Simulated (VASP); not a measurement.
# Vibrations of MgB2 at several levels of theory, part 3 of 3

How much do the zone-centre frequencies of MgB2 depend on the functional? The starting structure is a measured crystal structure from the Crystallography Open Database.

VASP 6.6.1.

Results so far: LDA E2g 742.0 cm⁻¹; LDA at the measured cell E2g 686.0 cm⁻¹; PBEsol E2g 732.6 cm⁻¹; PBE E2g 719.3 cm⁻¹; PBEsol + D3(BJ) E2g 757.5 cm⁻¹; r2SCAN E2g 612.1 cm⁻¹.

## Step 8: Modes with r2SCAN + rVV10

Level of this step: r2SCAN with rVV10; plane waves and PAW (Mg, B) (VASP).

rVV10 adds a nonlocal correlation energy for dispersion. The cell comes from a relaxation at this level, not shown (28.44 Å³).

Contents of INCAR:

```
SYSTEM = MgB2
PREC = Accurate
ENCUT = 450
EDIFF = 1E-08
NELM = 100
ISMEAR = 0
SIGMA = 0.05
LREAL = .FALSE.
ALGO = Normal
METAGGA = R2SCAN
LUSE_VDW = .TRUE.
IVDW_NL = 2
BPARAM = 11.95
CPARAM = 0.0093
LASPH = .TRUE.
NBANDS = 10
LORBIT = 11
LWAVE = .FALSE.
LCHARG = .FALSE.
KPAR = 4
IBRION = 6
NFREE = 2
POTIM = 0.015
NSW = 1
ISIF = 2
```

Contents of POSCAR:

```
MgB2
1.0
    3.0686642866      0.0000000000      0.0000000000
   -1.5343321433      2.6575412279      0.0000000000
    0.0000000000      0.0000000000      3.4868308544
Mg B
1 2
Direct
    0.0000000000      0.0000000000      0.0000000000
    0.6666666667      0.3333333333      0.5000000000
    0.3333333333      0.6666666667      0.5000000000
```

Contents of KPOINTS:

```
Automatic mesh
0
Gamma
12 12 10
0 0 0
```

The projector-augmented-wave data sets are Mg and B (PBE family, release 64).

Run with:

```console
$ mpirun -np 4 vasp_std
```

The log of the run:

```text
[banner, memory and clock lines left out]
running    4 mpi-ranks, on    1 nodes
[...]
|                                                                             |
|               ----> ADVICE to this user running VASP <----                  |
|                                                                             |
|     You have switched on vdW-DFT.                                           |
|     This routine was written and supplied by Jiri Klimes. We recommend      |
|     that you carefully read and cite the following publications:            |
|       J. Klimes, D.R. Bowler, A. Michelides                                 |
|          J. Phys.: Cond Matt. 22 022201 (2010)                              |
|       J. Klimes, D.R. Bowler, A. Michelides                                 |
|          Phys. Rev. B. 83, 195131 (2011)                                    |
|     and references therein.                                                 |
|                                                                             |

[...]
Total rVV10 correction in eV:      0.1509888    11.5738521
DAV:  15    -0.192479011715E+02   -0.85946E-08   -0.33520E-09  1496   0.482E-04
Total rVV10 correction in eV:      0.1509887    11.5738521
Total rVV10 correction in eV:      0.1509887    11.5738521
Total rVV10 correction in eV:      0.1509887    11.5738521
Total rVV10 correction in eV:      0.1509887    11.5738521
Total rVV10 correction in eV:      0.1509887    11.5738521
Total rVV10 correction in eV:      0.1509887    11.5738521
Total rVV10 correction in eV:      0.1509887    11.5738521
Total rVV10 correction in eV:      0.1509887    11.5738521
   1 F= -.19247901E+02 E0= -.19247593E+02  d E =-.616069E-03
[... from here on, the cycles between the ionic steps are left out ...]
   2 F= -.19247308E+02 E0= -.19246999E+02  d E =-.617061E-03
   3 F= -.19247308E+02 E0= -.19246999E+02  d E =-.617064E-03
   4 F= -.19247087E+02 E0= -.19246777E+02  d E =-.620618E-03
   5 F= -.19247087E+02 E0= -.19246777E+02  d E =-.620618E-03
   6 F= -.19246851E+02 E0= -.19246475E+02  d E =-.751469E-03
   7 F= -.19246851E+02 E0= -.19246475E+02  d E =-.751450E-03
   8 F= -.19246583E+02 E0= -.19246277E+02  d E =-.611085E-03
   9 F= -.19246583E+02 E0= -.19246277E+02  d E =-.611086E-03
 Finite differences progress:
  Degree of freedom:   4/  4
  Displacement:        2/  2
  Total:               8/  8
```

Run time: 7 min. Hardware: 4 MPI ranks of AMD EPYC 7R43, shared host; peak memory 1.3 GiB; 28 min of CPU time.

OUTCAR, selected parts (step 8):

```text
  Total        0.0064552      0.0064552      0.0041753      0.0000000      0.0000000      0.0000000
  in kB        0.3637136      0.3637136      0.2352533      0.0000000      0.0000000      0.0000000
  external PRESSURE =       0.3208935 kB  Pullay stress =       0.0000000 kB

 POSITION                                       TOTAL-FORCE (eV/Angst)
 -----------------------------------------------------------------------------------
      0.00000      0.00000      0.00000         0.000000     -0.000000     -0.053708
      1.53433      0.88585      1.72842        -0.000000     -0.000000      0.175683
     -0.00000      1.77169      1.74342         0.000000      0.000000     -0.121975
 -----------------------------------------------------------------------------------
    total drift:                                0.000000      0.000000      0.000289

  FREE ENERGIE OF THE ION-ELECTRON SYSTEM (eV)
  ---------------------------------------------------
  free  energy   TOTEN  =       -19.2465826737 eV

  energy  without entropy=      -19.2459715878  energy(sigma->0) =      -19.24627713

[... 1 part as in an earlier step ...]

[... 2 further parts left out ...]
[key lines of the parts left out:]
E-fermi :   5.3803
```

With r2SCAN + rVV10 the modes are B1g 706.5, E2g 629.6, A2u 413.0, E1u 351.4 cm⁻¹; the largest shift is -112.4 cm⁻¹, in E2g, from LDA.

## Step 9: All runs side by side

| run | E2g | B1g | A2u | E1u | method | core minutes |
| --- | --- | --- | --- | --- | --- | --- |
| LDA | 742.0 | 709.3 | 423.3 | 355.1 | perturbation theory | 5.0 |
| LDA at the measured cell | 686.0 | 685.8 | 374.8 | 321.3 | perturbation theory | 5.13 |
| PBEsol | 732.6 | 691.7 | 413.0 | 346.0 | perturbation theory | 6.07 |
| PBE | 719.3 | 686.4 | 402.9 | 337.0 | perturbation theory | 5.47 |
| PBEsol + D3(BJ) | 757.5 | 703.5 | 436.6 | 363.3 | finite displacements | 4.67 |
| r2SCAN | 612.1 | 707.1 | 408.4 | 348.4 | finite displacements | 18.7 |
| r2SCAN + rVV10 | 629.6 | 706.5 | 413.0 | 351.4 | finite displacements | 28.1 |

Modes are in cm⁻¹, degenerate ones as one, matched between runs by symmetry and order. A number in brackets counts the listed modes of one symmetry from the lowest. The symmetry labels come from an automatic analysis and can be wrong where levels nearly coincide. Core minutes are wall time times ranks of the run shown, on a shared host.

## Step 10: What came out

```json
{
 "E2g, LDA": "742.0 cm⁻¹",
 "E1u, LDA": "355.1 cm⁻¹",
 "E2g, LDA at the measured cell": "686.0 cm⁻¹",
 "E1u, LDA at the measured cell": "321.3 cm⁻¹",
 "E2g, PBEsol": "732.6 cm⁻¹",
 "E1u, PBEsol": "346.0 cm⁻¹",
 "E2g, PBE": "719.3 cm⁻¹",
 "E1u, PBE": "337.0 cm⁻¹",
 "E2g, PBEsol + D3(BJ)": "757.5 cm⁻¹",
 "E1u, PBEsol + D3(BJ)": "363.3 cm⁻¹",
 "E2g, r2SCAN": "612.1 cm⁻¹",
 "E1u, r2SCAN": "348.4 cm⁻¹",
 "E2g, r2SCAN + rVV10": "629.6 cm⁻¹",
 "E1u, r2SCAN + rVV10": "351.4 cm⁻¹"
}
```

**Reading.** Among the runs matched mode by mode, on the cells relaxed at each level, the E2g mode of MgB2, the highest of the listed ones in the run with LDA, lies between 612 cm⁻¹ (r2SCAN) and 758 cm⁻¹ (PBEsol + D3(BJ)). Among the runs matched mode by mode, on the cells relaxed at each level, the E1u mode of MgB2, the lowest of the listed ones in the run with LDA, lies between 337 cm⁻¹ (PBE) and 363 cm⁻¹ (PBEsol + D3(BJ)). Taking the measured cell, +5.8 % in volume, instead of the one relaxed with LDA moves E2g by -56.0 cm⁻¹. Some levels use perturbation theory and the others finite displacements, so their times can't be compared. LASPH is on in some of these runs and off in others, which adds a little to the differences. The mesh isn't converged: on a 16×16×12 mesh, in a run told elsewhere, E2g with LDA is 661.2 cm⁻¹ in place of 742.0. These runs have no gap, or one under 0.08 eV; such runs hang more on mesh and smearing, and if the crystal is a semiconductor, they miss the splitting by its long-range field. A dispersion term summed over pairs of atoms is doubtful in a bulk metal. The frequencies are harmonic. Further runs on this material are not shown.

## A fault in the set-up: too coarse a k mesh for the modes

The main run discussed here is shown in an earlier part, not in this one.

The reference modes, of the phonon run of MgB2 at LDA with ENCUT = 450, a volume of 9.15 Å³ an atom, a 12×12×10 mesh, SIGMA = 0.05 and PREC = Accurate, come from a 12×12×10 mesh. Force constants can need a much denser mesh than the energy does, above all for a soft mode, which is a small difference of large terms, or where a displacement moves states near the Fermi level. VASP doesn't warn of that.

Below, "first run" is the phonon run of MgB2 at LDA with ENCUT = 450, a volume of 9.15 Å³ an atom, a 12×12×10 mesh, SIGMA = 0.05 and PREC = Accurate, whose input and log are not printed here. The reruns have denser meshes. Changes from the first run's INCAR to the rerun's:

```diff
-KPAR = 4
```

The rerun's KPOINTS:

```
Automatic mesh
0
Gamma
36 36 28
0 0 0
```

KPAR sets how the ranks divide the work, and VASP may round the number of bands up to suit it. The runs side by side (optical modes are numbered from each first run's own lowest and followed by their patterns; imaginary ones are negative):

| run | k mesh | optical mode 1 (cm⁻¹) | optical mode 4 (cm⁻¹) | optical mode 5 (cm⁻¹) | wall time |
| --- | --- | --- | --- | --- | --- |
| first run | 12×12×10 | 355.1 | 709.3 | 742.0 | 75 s on 4 ranks |
| the same again | 12×12×10 | 355.1 | 709.3 | 742.0 | 50 s on 4 ranks |
| test | 16×16×12 | 353.4 | 710.7 | 661.2 | 1.7 min on 4 ranks |
| test | 20×20×16 | 353.7 | 711.4 | 529.9 | 2.9 min on 4 ranks |
| test | 24×24×20 | 353.7 | 711.4 | 660.1 | 6.1 min on 4 ranks |
| test | 30×30×24 | 353.5 | 711.5 | 613.2 | 8.5 min on 8 ranks |
| rerun | 36×36×28 | 353.6 | 712.0 | 593.9 | 23 min on 8 ranks |

The series hasn't fully settled: over its last three rows optical mode 5 still varies by 66.2 cm⁻¹, so the rerun is uncertain by about that much. The first run was on 4 MPI ranks of AMD EPYC 7R43 (Zen 3), shared host. The later ones used another build of VASP 6.6.1, on AMD EPYC (Zen 3 and Zen 4) in virtual machines on shared hosts, so their times compare only roughly.

The following had the same fault, and got the rerun's setting too:

| run | quantity | first | rerun | wall time of the rerun |
| --- | --- | --- | --- | --- |
| r2SCAN with rVV10 phonon run (step 8) | optical mode 4 (cm⁻¹) | 629.6 | 559.5 | 2.5 h on 32 ranks |

Optical mode 5 goes from 742.0 to 593.9 cm⁻¹ (-20.0 %). The rerun is the best estimate, in place of the reference's values. Runs above that weren't repeated still carry their own mesh's error, and shouldn't be taken as converged.

[Lines on the potential files, build, host, timing and source positions are cut from VASP's logs without a mark.]

[Logs are printed without paths, hosts, clocks, repeated set-up lines and the standing remarks that a program may print on its own settings, such as how far it seeks lower states.]

[Hosts, paths, dates, database ids (printed as entryN), source tags and the programs' standing remarks are cut or masked in the printed files.]
